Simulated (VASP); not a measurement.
Input of a VASP 6.6.1 run:

Contents of POSCAR:

```
CuCl
1.0
    0.0000000000      2.7100000000      2.7100000000
    2.7100000000      0.0000000000      2.7100000000
    2.7100000000      2.7100000000      0.0000000000
Cu Cl
1 1
Direct
    0.0000000000      0.0000000000      0.0000000000
    0.2500000000      0.2500000000      0.2500000000
```

Contents of INCAR.step1:

```
SYSTEM = CuCl
  PREC = Accurate
  ENCUT = 500
  EDIFF = 1E-8
  ISMEAR = 0
  SIGMA = 0.01
  LREAL = .FALSE.
  LASPH = .TRUE.
  NELM = 80
  ALGO = Normal
  LWAVE = .TRUE.
  LCHARG = .FALSE.
  GGA = PE
```

The input INCAR.step2:

```
SYSTEM = CuCl
  PREC = Accurate
  ENCUT = 500
  EDIFF = 1E-8
  ISMEAR = 0
  SIGMA = 0.01
  LREAL = .FALSE.
  LASPH = .TRUE.
  NELM = 1
  ALGO = Exact
  LWAVE = .TRUE.
  LCHARG = .FALSE.
  GGA = PE
  NBANDS = 196
  LOPTICS = .TRUE.
  ISTART = 1
```

The input INCAR.step3:

```
SYSTEM = CuCl
  PREC = Accurate
  ENCUT = 500
  EDIFF = 1E-8
  ISMEAR = 0
  SIGMA = 0.01
  LREAL = .FALSE.
  LASPH = .TRUE.
  ALGO = EVGW0
  LWAVE = .FALSE.
  LCHARG = .FALSE.
  GGA = PE
  NELMGW = 1
  NBANDS = 196
  ENCUTGW = 113.3
  NOMEGA = 48
  PRECFOCK = Fast
  ISTART = 1
  NBANDSGW = 17
```

KPOINTS

```
regular mesh
0
G
  2 2 2
  0 0 0
```

Potentials or basis: VASP PAW PBE potentials, release 64 (Cu_GW, Cl_GW).

Command:

```sh
$ cat potpaw_PBE.64/Cu_GW/POTCAR potpaw_PBE.64/Cl_GW/POTCAR > POTCAR
$ cp INCAR.step1 INCAR
$ mpirun -np 1 vasp_std > vasp.out
$ cp INCAR.step2 INCAR
$ mpirun -np 1 vasp_std > vasp.out
$ cp INCAR.step3 INCAR
$ mpirun -np 1 vasp_std > vasp.out
```

(1) What does it give for the quasiparticle gap?

(2) Estimate the least direct quasiparticle gap.

(3) Predict the band gap on the k mesh, mean-field level.

Answers

(1) 1.29 eV.

(2) 1.29 eV.

(3) 0.62 eV, direct.

Caveat: the k points lie up to 1.00 Å⁻¹ apart; screening cutoff and mesh are small and nothing is extrapolated, so the quasiparticle values aren't converged.

Run time: the VASP run behind this (2 atoms in its input) took 48 s of wall time on one MPI rank of Intel Xeon Platinum 8259CL (Skylake/Cascade Lake). The host was shared with other jobs, which can slow a run.

A second look at the settings:

There is a warning in the output of the VASP run above:

```
Automatic setting of frequency mesh for GW failed. Frequency mesh
properly not suitable for determining QP energies. Consider
increasing number of kpoints.
```

The frequency grid, with NOMEGA = 48 and OMEGAMAX left to VASP, is too coarse for a Kohn–Sham gap of 0.62 eV. The warning speaks of k-points, but it appears when OMEGAMAX/NOMEGA is more than about half the Kohn–Sham gap, and a denser frequency grid ends it on the same k mesh.

The run was repeated with these lines in the INCAR, all else as before:

```
NOMEGA = 112
OMEGAMAX = 30
```

The warning no longer appears. A third run, with NOMEGA = 208, tests whether that is enough.

|  | first run | second run | third run |
| --- | --- | --- | --- |
| quasiparticle gap (eV) | 1.29 | 1.22 | 1.15 |

The gap is not yet settled: the two finer grids differ by 0.07 eV. VASP's default broadening (CSHIFT) shrinks with the grid's spacing, so finer grids also sharpen the poles, and the three values, 1.15 to 1.29 eV, show the uncertainty from this source. The k mesh, the bands and the response cutoff are unchanged, so this says nothing about their convergence.

All runs used VASP 6.6.1, the later ones in a build with local bug fixes that don't change this comparison. The second took 22 s on one core of an Intel Xeon 6975P-C, on a shared host.
